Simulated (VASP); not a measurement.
# Na3H (P4/mmm) in VASP: notebook, part 2 of 2

VASP 6.6.1. The steps go on from the part before.

## 4. Relaxation of cell and atoms, PBE

Input file INCAR:

```
  PREC = Accurate
  ENCUT = 970
  EDIFF = 1E-7
  ISMEAR = 0
  SIGMA = 0.1
  LREAL = F
  LASPH = T
  NELM = 120
  ALGO = Normal
  ISIF = 3
  LWAVE = F
  LCHARG = F
  GGA = PE
  IBRION = 2
  NSW = 100
  EDIFFG = -0.01
  GGA_COMPAT = F
  NELMIN = 4
```

Input file KPOINTS:

```
Automatic mesh
0
Gamma
  10 10 10
```

Input file POSCAR:

```
Na3H
1.0
    4.7764800330      0.0000000000      0.0000000000
    0.0000000000      4.7764800330      0.0000000000
    0.0000000000      0.0000000000      4.6444718859
Na H
3 1
Direct
    0.0000000000      0.5000000000      0.5000000000
    0.5000000000      0.0000000000      0.5000000000
    0.5000000000      0.5000000000      0.0000000000
    0.0000000000      0.0000000000      0.0000000000
```

Potentials or basis: VASP PAW PBE potentials, release 64 (Na_sv, H).

The run is started by

```
> cat potpaw_PBE.64/Na_sv/POTCAR potpaw_PBE.64/H/POTCAR > POTCAR
> mpirun -np 1 vasp_std > vasp.out
```

OUTCAR:

```text
PREC = Accurate
   ENCUT = 970
   EDIFF = 1E-7
   ISMEAR = 0
   LREAL = F
   LASPH = T
   NELM = 120
   ISIF = 3
   GGA = PE
   IBRION = 2
   NSW = 100
   EDIFFG = -0.01
   NELMIN = 4

 ion  position               nearest neighbor table
   1  0.000  0.500  0.500-
   2  0.500  0.000  0.500-
   3  0.500  0.500  0.000-
   4  0.000  0.000  0.000-

  LATTYP: Found a simple tetragonal cell.
 ALAT       =     4.7764800330
 C/A-ratio  =     0.9723628810

  Lattice vectors:

 A1 = (   4.7764800330,   0.0000000000,   0.0000000000)
 A2 = (   0.0000000000,   4.7764800330,   0.0000000000)
 A3 = (   0.0000000000,   0.0000000000,   4.6444718859)

Analysis of symmetry for initial positions (statically):
=====================================================================
 Subroutine PRICEL returns:
 Original cell was already a primitive cell.

 Routine SETGRP: Setting up the symmetry group for a
 simple tetragonal supercell.

 Subroutine GETGRP returns: Found 16 space group operations
 (whereof 16 operations were pure point group operations)
 out of a pool of 16 trial point group operations.

The static configuration has the point symmetry D_4h.

Analysis of symmetry for dynamics (positions and initial velocities):
=====================================================================
 Subroutine PRICEL returns:
 Original cell was already a primitive cell.

 Routine SETGRP: Setting up the symmetry group for a
 simple tetragonal supercell.

 Subroutine GETGRP returns: Found 16 space group operations
 (whereof 16 operations were pure point group operations)
 out of a pool of 16 trial point group operations.
[... 127 lines left out ...]
  Fermi-wavevector in a.u.,A,eV,Ry     =   1.050534  1.985221 15.015683  1.103622
  Thomas-Fermi vector in A             =   2.185541
   LORBIT       =      0    0 simple, 1 ext, 2 COOP (PROOUT), +10 PAW based schemes
   GGA     = PE    functional components
   LHFCALC =     F    Hartree Fock is set to
   AEXX    =    0.0000 exact exchange contribution
   IVDW    =     0    specifies the selected vdW correction
   LEPSILON=     F    determine dielectric tensor
   LRPA    =     F    only Hartree local field effects (RPA)
 conjugate gradient relaxation of ions
 non-spin polarized calculation
 Gauss-broadening in eV      SIGMA  =   0.10
  energy-cutoff  :      970.00
  volume of cell :      105.96
 maximum number of plane-waves:      7308
 NGX is ok and might be reduce to    50
   NGX = 25   NGY = 25   NGZ = 23

--------------------------------------- Ionic step        1  -------------------------------------------

 number of electron      27.9999997 magnetization

 Free energy of the ion-electron system (eV)
  ---------------------------------------------------
  ext. energy  EPLUGINS =         0.00000000
  ---------------------------------------------------
  free energy    TOTEN  =        -6.30584012 eV

  energy without entropy =       -6.30315447  energy(sigma->0) =       -6.30449730

------------------------ aborting loop because EDIFF is reached ----------------------------------------

  FORCE on cell =-STRESS in cart. coord.  units (eV):
  Direction    XX          YY          ZZ          XY          YZ          ZX
  --------------------------------------------------------------------------------------
  -------------------------------------------------------------------------------------
  Total       -0.3948594     -0.3948594     -0.3611167      0.0000000     -0.0000000     -0.0000000
  in kB       -5.9703642     -5.9703642     -5.4601664      0.0000000     -0.0000000     -0.0000000
  external PRESSURE =      -5.8002983 kB  Pullay stress =       0.0000000 kB
[... 63 lines left out ...]
--------------------------------------- Ionic step        3  -------------------------------------------

 number of electron      28.0000025 magnetization

 Free energy of the ion-electron system (eV)
  ---------------------------------------------------
  ext. energy  EPLUGINS =         0.00000000
  ---------------------------------------------------
  free energy    TOTEN  =        -6.31675244 eV

  energy without entropy =       -6.31399773  energy(sigma->0) =       -6.31537508

 E-fermi :   1.1740     XC(G=0):  -6.8920

 val. band max:        1.1711920412   @ k =   0.4000   0.4000   0.0000
 cond. band min:       1.1802749027   @ k =   0.5000   0.4000   0.4000
 fundamental gap:      0.0090828615
 Fermi energy:         1.1739822272

 k-point     1 :       0.0000    0.0000    0.0000
  band No.  band energies     occupation
      1     -52.2103      2.00000
      2     -52.2021      2.00000
      3     -52.1910      2.00000
      4     -24.1671      2.00000
      5     -24.1671      2.00000
      6     -24.1671      2.00000
[... 481 lines left out ...]
      5     -24.1614      2.00000
      6     -24.1568      2.00000
[... 10 lines left out ...]
     17       4.1936      0.00000
     18       5.6847      0.00000

 [... further k-points ...]

------------------------ aborting loop because EDIFF is reached ----------------------------------------

  FORCE on cell =-STRESS in cart. coord.  units (eV):
  Direction    XX          YY          ZZ          XY          YZ          ZX
  --------------------------------------------------------------------------------------
  -------------------------------------------------------------------------------------
  Total       -0.0073586     -0.0073586      0.0217898      0.0000000      0.0000000     -0.0000000
  in kB       -0.1176763     -0.1176763      0.3484580      0.0000000      0.0000000     -0.0000000
  external PRESSURE =       0.0377018 kB  Pullay stress =       0.0000000 kB
[... 19 lines left out ...]
  FREE ENERGIE OF THE ION-ELECTRON SYSTEM (eV)
  ---------------------------------------------------
  free  energy   TOTEN  =        -6.3167524351 eV

  energy  without entropy=       -6.3139977322  energy(sigma->0) =       -6.31537508

 reached required accuracy - stopping structural energy minimisation
```

CONTCAR:

```text
Na3H
   1.00000000000000
     4.6854925458011385    0.0000000000000000   -0.0000000000000000
     0.0000000000000000    4.6854925458011385    0.0000000000000000
     0.0000000000000000   -0.0000000000000000    4.5635594829547577
  Na              H
     3     1
Direct
     0.0000000000000000    0.5000000000000000    0.5000000000000000
     0.5000000000000000    0.0000000000000000    0.5000000000000000
     0.5000000000000000    0.5000000000000000    0.0000000000000000
     0.0000000000000000    0.0000000000000000    0.0000000000000000

  0.00000000E+00  0.00000000E+00  0.00000000E+00
  0.00000000E+00  0.00000000E+00  0.00000000E+00
  0.00000000E+00  0.00000000E+00  0.00000000E+00
  0.00000000E+00  0.00000000E+00  0.00000000E+00
```

It took 11 min on 1 thread of AMD EPYC 9R45 (Zen 5), shared host; peak memory 0.66 GiB.

Results:

- Free energy: -6.3168 eV
- Relaxed volume: 25.05 Å³/atom
- Relaxed cell: a = 4.685 Å, b = 4.685 Å, c = 4.564 Å, α = 90.00°, β = 90.00°, γ = 90.00°
- Space group after relaxing (to 0.1 Å): P4/mmm (No. 123)
- Energy gained by relaxing: 2.7 meV/atom
- Ionic steps: 3
- Pressure after relaxing: 0.0 GPa
- Band gap on the k mesh: zero (bands 14 and 15 overlap by 0.69 eV)

The path:
| step | energy change (eV) | largest force (eV/Å) | pressure (GPa) | volume (Å³) |
| --- | --- | --- | --- | --- |
| 1 | 0.0000 | 0.0000 | -0.58 | 105.96 |
| 2 | -0.0047 | 0.0000 | -0.45 | 104.50 |
| 3 | -0.0109 | 0.0000 | 0.00 | 100.19 |

Final structure:
```xyz
4
Lattice="4.6855 0.0000 0.0000 0.0000 4.6855 0.0000 0.0000 0.0000 4.5636" Properties=species:S:1:pos:R:3 pbc="T T T"
Na    0.0000    2.3427    2.2818
Na    2.3427    0.0000    2.2818
Na    2.3427    2.3427    0.0000
H     0.0000    0.0000    0.0000
```

Levels at points of the mesh, in eV from the Fermi level:
```csv
k point,band 12,band 13,band 14,band 15,band 16,band 17
"(0.00, 0.00, 0.00)",-25.24,-4.47,-0.17,2.72,2.72,3.08
"(0.50, 0.00, 0.00)",-25.25,-3.40,-2.12,1.93,4.01,4.07
"(0.50, 0.50, 0.00)",-25.25,-2.75,-0.65,-0.14,-0.14,3.92
"(0.00, 0.00, 0.50)",-25.27,-3.35,-2.01,1.89,4.01,4.17
"(0.50, 0.00, 0.50)",-25.24,-2.71,-0.56,-0.06,-0.01,3.70
"(0.50, 0.50, 0.50)",-25.23,-2.29,0.55,1.44,1.44,1.50
```

The «fundamental gap» in VASP's log is the distance between the sampled levels on either side of the Fermi energy, which even a metal has on a finite mesh.
